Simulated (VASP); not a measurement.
# MgTe (Fm-3m) in VASP: notebook, part 2 of 2

VASP 6.6.1.

## Step 4: Born charges and dielectric tensor, rSCAN

Contents of INCAR:

```
ALGO = Normal
EDIFF = 1E-8
ENCUT = 520
ISIF = 2
ISMEAR = -5
LASPH = T
LCALCEPS = T
LCHARG = F
LMIXTAU = T
LREAL = F
LWAVE = F
METAGGA = RSCAN
NELM = 60
PREC = Accurate
SIGMA = 0.05
```

Contents of KPOINTS:

```
k-points
0
Gamma
  8 8 8
```

Contents of POSCAR:

```
MgTe
1.0
    0.0000000000      2.9723952200      2.9723952200
    2.9723952200      0.0000000000      2.9723952200
    2.9723952200      2.9723952200      0.0000000000
Te Mg
1 1
Direct
    0.5000000000      0.5000000000      0.5000000000
    0.0000000000      0.0000000000      0.0000000000
```

Potentials or basis: VASP PAW PBE potentials, release 64 (Te, Mg).

Started as:

```console
cat potpaw_PBE.64/Te/POTCAR potpaw_PBE.64/Mg/POTCAR > POTCAR
mpirun -np 1 vasp_std > vasp.out
```

OUTCAR:

```text
EDIFF = 1E-8
   ENCUT = 520
   ISIF = 2
   ISMEAR = -5
   LASPH = T
   LREAL = F
   METAGGA = RSCAN
   NELM = 60
   PREC = Accurate

 ion  position               nearest neighbor table
   1  0.500  0.500  0.500-   2 2.97   2 2.97   2 2.97   2 2.97   2 2.97   2 2.97
   2  0.000  0.000  0.000-   1 2.97   1 2.97   1 2.97   1 2.97   1 2.97   1 2.97

  LATTYP: Found a face centered cubic cell.
 ALAT       =     5.9447904400

  Lattice vectors:

 A1 = (   0.0000000000,   2.9723952200,   2.9723952200)
 A2 = (   2.9723952200,   0.0000000000,   2.9723952200)
 A3 = (   2.9723952200,   2.9723952200,   0.0000000000)

Analysis of symmetry for initial positions (statically):
=====================================================================
 Subroutine PRICEL returns:
 Original cell was already a primitive cell.

 Routine SETGRP: Setting up the symmetry group for a
 face centered cubic supercell.

 Subroutine GETGRP returns: Found 48 space group operations
 (whereof 48 operations were pure point group operations)
 out of a pool of 48 trial point group operations.

The static configuration has the point symmetry O_h .

Analysis of symmetry for dynamics (positions and initial velocities):
=====================================================================
 Subroutine PRICEL returns:
 Original cell was already a primitive cell.

 Routine SETGRP: Setting up the symmetry group for a
 face centered cubic supercell.

 Subroutine GETGRP returns: Found 48 space group operations
 (whereof 48 operations were pure point group operations)
 out of a pool of 48 trial point group operations.

The dynamic configuration has the point symmetry O_h .

 Subroutine INISYM returns: Found 48 space group operations
 (whereof 48 operations are pure point group operations),
 and found     1 'primitive' translations

----------------------------------------------------------------------------------------

                                     Primitive cell

  volume of cell :      52.5230

  direct lattice vectors                    reciprocal lattice vectors
     0.000000000  2.972395220  2.972395220    -0.168214508  0.168214508  0.168214508
     2.972395220  0.000000000  2.972395220     0.168214508 -0.168214508  0.168214508
     2.972395220  2.972395220  0.000000000     0.168214508  0.168214508 -0.168214508

  length of vectors
     4.203601633  4.203601633  4.203601633     0.291356075  0.291356075  0.291356075

  position of ions in fractional coordinates (direct lattice)
     0.500000000  0.500000000  0.500000000
     0.000000000  0.000000000  0.000000000

  ion indices of the primitive-cell ions
   primitive index   ion index
                 1           1
                 2           2

----------------------------------------------------------------------------------------

 KPOINTS: k-points

[... 84 lines left out ...]
   ISMEAR =    -5;   SIGMA  =   0.05  broadening in eV -4-tet -1-fermi 0-gaus
   EFERMI_NEDOS =   21; number of points for ismear=-14 and -15
   IALGO  =     38    algorithm
   IMIX   =      4    mixing-type and parameters
     AMIX     =   0.40;   BMIX     =  1.00
     AMIX_MAG =   1.60;   BMIX_MAG =  1.00
  volume/ion in A,a.u.               =      26.26       177.22
  Fermi-wavevector in a.u.,A,eV,Ry     =   0.874289  1.652166 10.400035  0.764381
  Thomas-Fermi vector in A             =   1.993799
   LORBIT       =      0    0 simple, 1 ext, 2 COOP (PROOUT), +10 PAW based schemes
   METAGGA = RSCAN    functional components
   LHFCALC =     F    Hartree Fock is set to
   AEXX    =    0.0000 exact exchange contribution
   IVDW    =     0    specifies the selected vdW correction
   LEPSILON=     F    determine dielectric tensor
   LRPA    =     F    only Hartree local field effects (RPA)
   LRPA       =     F
 non-spin polarized calculation
 Fermi weights with tetrahedron method with Bloechl corrections
  energy-cutoff  :      520.00
  volume of cell :       52.52
 maximum number of plane-waves:      1428
   NGX = 15   NGY = 15   NGZ = 15

 Total electronic dipole moment: p[elc]=(    -0.00000     0.00000    -0.00000 ) |e| Angst

 Total electronic dipole moment: p[elc]=(    -0.00000    -0.00000    -0.00000 ) |e| Angst

 number of electron       7.9999999 magnetization

 Free energy of the ion-electron system (eV)
  ---------------------------------------------------
  ext. energy  EPLUGINS =         0.00000000
  ---------------------------------------------------
  free energy    TOTEN  =       -53.05402119 eV

  energy without entropy =      -53.05402119  energy(sigma->0) =      -53.05402119

 E-fermi :   4.3929     XC(G=0):  -9.5014

 val. band max:        4.3625880995   @ k =   0.0000   0.0000   0.0000
 cond. band min:   10000.0000000000   @ k =   0.0000   0.0000   0.0000
 fundamental gap:   9995.6374119005
 Fermi energy:         4.3928595785

 k-point     1 :       0.0000    0.0000    0.0000
  band No.  band energies     occupation
      1      -7.4507      2.00000
      2       4.3624      2.00000
      3       4.3624      2.00000
      4       4.3626      2.00000
      5   10000.0000      0.00000
      6   10000.0000      0.00000
      7   10000.0000      0.00000
      8   10000.0000      0.00000
[... 243 lines left out ...]
 k-point    24 :      -0.3750    0.2500    0.1250
  band No.  band energies     occupation
      1      -6.0611      2.00000
      2      -0.0804      2.00000
      3       2.1576      2.00000
      4       3.0916      2.00000
      5   10000.0000      0.00000
      6   10000.0000      0.00000
      7   10000.0000      0.00000
      8   10000.0000      0.00000

 [... further k-points ...]

------------------------ aborting loop because EDIFF is reached ----------------------------------------

            Ionic dipole moment: p[ion]=(   -17.83437   -17.83437   -17.83437 ) |e| Angst

 Total electronic dipole moment: p[elc]=(     0.00000     0.00000     0.01905 ) |e| Angst

 MACROSCOPIC STATIC DIELECTRIC TENSOR (including local field effects)
 ------------------------------------------------------
           7.564197     0.000000    -0.000000
           0.000000     7.564197    -0.000000
           0.000000     0.000000     7.564197
 ------------------------------------------------------

 PIEZOELECTRIC TENSOR (including local field effects) (e Angst)
          XX          YY          ZZ          XY          YZ          ZX
  --------------------------------------------------------------------------------
  x     0.00000     0.00000     0.00000     0.00000     0.00000     0.00000
  y     0.00000     0.00000     0.00000     0.00000     0.00000     0.00000
  z     0.00000     0.00000     0.00000     0.00000     0.00000     0.00000

 PIEZOELECTRIC TENSOR (including local field effects) (C/m^2)
          XX          YY          ZZ          XY          YZ          ZX
  --------------------------------------------------------------------------------
  x     0.00000     0.00000     0.00000     0.00000     0.00000     0.00000
  y     0.00000     0.00000     0.00000     0.00000     0.00000     0.00000
  z     0.00000     0.00000     0.00000     0.00000     0.00000     0.00000

 BORN EFFECTIVE CHARGES (including local field effects) (in |e|, cummulative output)
 ---------------------------------------------------------------------------------
 ion    1
    1    -2.66163     0.00000    -0.00000
    2     0.00000    -2.66163    -0.00000
    3     0.00000    -0.00000    -2.66163
 ion    2
    1     2.66163    -0.00000     0.00000
    2    -0.00000     2.66163     0.00000
    3    -0.00000    -0.00000     2.66163

  FORCE on cell =-STRESS in cart. coord.  units (eV):
  Direction    XX          YY          ZZ          XY          YZ          ZX
  --------------------------------------------------------------------------------------
  -------------------------------------------------------------------------------------
  Total        0.0045075      0.0045075      0.0045075      0.0000000      0.0000000     -0.0000000
  in kB        0.1374990      0.1374990      0.1374990      0.0000000      0.0000000     -0.0000000
  external PRESSURE =       0.1374990 kB  Pullay stress =       0.0000000 kB

 VOLUME and BASIS-vectors are now :
 -----------------------------------------------------------------------------
  energy-cutoff  :      520.00
  volume of cell :       52.52
      direct lattice vectors                 reciprocal lattice vectors
     0.000000000  2.972395220  2.972395220    -0.168214508  0.168214508  0.168214508
     2.972395220  0.000000000  2.972395220     0.168214508 -0.168214508  0.168214508
     2.972395220  2.972395220  0.000000000     0.168214508  0.168214508 -0.168214508

 POSITION                                       TOTAL-FORCE (eV/Angst)
 -----------------------------------------------------------------------------------
      2.97240      2.97240      2.97240         0.000000      0.000000      0.000000
      0.00000      0.00000      0.00000        -0.000000     -0.000000     -0.000000
 -----------------------------------------------------------------------------------
    total drift:                               -0.000000     -0.000000      0.000000

  FREE ENERGIE OF THE ION-ELECTRON SYSTEM (eV)
  ---------------------------------------------------
  free  energy   TOTEN  =       -53.0540211916 eV

  energy  without entropy=      -53.0540211916  energy(sigma->0) =      -53.05402119
```

Run time: 26 min. Hardware: 1 thread of Intel Xeon Platinum 8375C at 2.90GHz (Ice Lake), shared host; peak memory 0.46 GiB.

Results:

* Band gap on the k mesh: 0.89 eV, indirect (least direct gap 2.77 eV)
* Electronic dielectric tensor (diagonal): 7.56
* Born charges (mean of the diagonal): Te -2.66; Mg +2.66 e

Levels at points of the mesh, in eV from the valence-band top:
| k point | band 1 | band 2 | band 3 | band 4 | band 5 | band 6 | band 7 | band 8 |
| --- | --- | --- | --- | --- | --- | --- | --- | --- |
| (0.00, 0.00, 0.00) | -11.81 | 0.00 | 0.00 | 0.00 | 2.96 | 6.47 | 6.47 | 6.47 |
| (0.50, 0.00, 0.00) | -10.61 | -4.94 | -0.54 | -0.54 | 3.75 | 4.88 | 4.88 | 6.85 |
| (0.50, 0.50, 0.00) | -10.25 | -4.20 | -1.88 | -1.88 | 0.89 | 3.53 | 10.93 | 10.93 |

Electronic dielectric tensor:
```
7.56 0.00 0.00
0.00 7.56 0.00
0.00 0.00 7.56
```

Born effective charge tensors (e):
atom 1, Te
```
-2.66  0.00  0.00
 0.00 -2.66  0.00
 0.00  0.00 -2.66
```
atom 2, Mg
```
2.66 0.00 0.00
0.00 2.66 0.00
0.00 0.00 2.66
```

Dipole moments of the cell (e·Å, modulo the quantum; the electronic one includes what the last applied field induces): ionic -17.834, -17.834, -17.834; electronic 0.000, 0.000, 0.019

Caveat: the PAW data sets were made with another functional, which shifts forces and pressure a little; spin-orbit coupling is left out, which moves the levels of the heavy elements. A k mesh can miss the band edges.

## Step 5: The reference run

An earlier run on the cell as given: functional PBE; potentials or basis VASP PAW PBE potentials, release 64 (Te, Mg); cutoff 520 eV; k mesh 8 × 8 × 8; occupations fermi-dirac, width 0.05 eV; no spin polarisation.

* Pressure: 0.7 GPa
* Band gap on the k mesh: 0.43 eV, indirect (least direct gap 2.19 eV)

## Step 6: The runs side by side

```tsv
task	level	potentials or basis	spin	cell	k mesh	cutoff (eV)	smearing	grid for exact exchange (PRECFOCK)	exchange at q = 0	share of exact exchange	other keys	mesh quality	gap on the mesh (eV)	pressure (GPa)
density of states	PBEsol+D4	VASP PAW PBE potentials, release 64 (Te, Mg)	SOC, no magnetisation	as given	6 × 6 × 6	500	fermi-dirac 0.05 eV	-	-	-	-	not flagged	-	-1.9
optical spectrum	r2SCAN-EpsX+rVV10	VASP PAW PBE potentials, release 64 (Te, Mg_pv)	off	volume scaled by 1.25	4 × 4 × 4	520	gaussian 0.05 eV	Fast	truncated	0.0934	several, not listed	coarse	1.20	-7.4
Born charges and dielectric tensor	rSCAN	VASP PAW PBE potentials, release 64 (Te, Mg)	off	as given	8 × 8 × 8	520	tetrahedron	-	-	-	-	not flagged	0.89	-
single point	PBE	VASP PAW PBE potentials, release 64 (Te, Mg)	off	as given	8 × 8 × 8	520	fermi-dirac 0.05 eV	-	-	-	-	not flagged	0.43	0.7
```

Caveats: some runs use coarse meshes; the PAW data sets were made with another functional, which shifts forces and pressure a little (some runs); spin-orbit coupling is left out, which moves the levels of the heavy elements (some runs); spectra need much finer meshes, so this one isn't converged (some runs); independent-particle spectra lack excitons (some runs).

Absolute energies hang on the potentials; compare differences alone.

Where the log of VASP gives a gap of about 10000 eV, its empty bands hold a placeholder energy. The results here don't use that gap.

Refining the calculation:

There is a warning in the output of one of the VASP runs behind these results (MgTe, rSCAN, 8×8×8 mesh):

```
One or more components of EFIELD_PEAD are too large for comfort. In
all probability, you are too near to the onset of Zener tunneling.
Possible SOLUTIONS:
) Choose a smaller electric field.
) Use a less dense grid of k-points.
```

The finite field is too strong for this gap and k mesh. Near the onset of Zener tunnelling the polarised state is no longer stable, and the response needn't be linear. A weaker field also needs a tight EDIFF, as the signal shrinks with it.

The run was repeated with this line in the INCAR, and nothing else changed:

```
EFIELD_PEAD = 0.002 0.002 0.002
```

The warning no longer appears.

|  | first run | second run |
| --- | --- | --- |
| electronic dielectric constant, mean of the diagonal | 7.56 | 7.61 |
| largest Born charge in size, mean of the diagonal (e) | 2.66 | 2.71 |

With the change the largest Born charge rises by 0.05 e. The weaker field's signal is nearer the noise of the electronic convergence, so the difference is a guide to the uncertainty rather than a correction.

Both runs used VASP 6.6.1, the later one in a build with local bug fixes that don't change this comparison. The second took 21 min on one core of an Intel Xeon Platinum 8259CL, on a shared host.
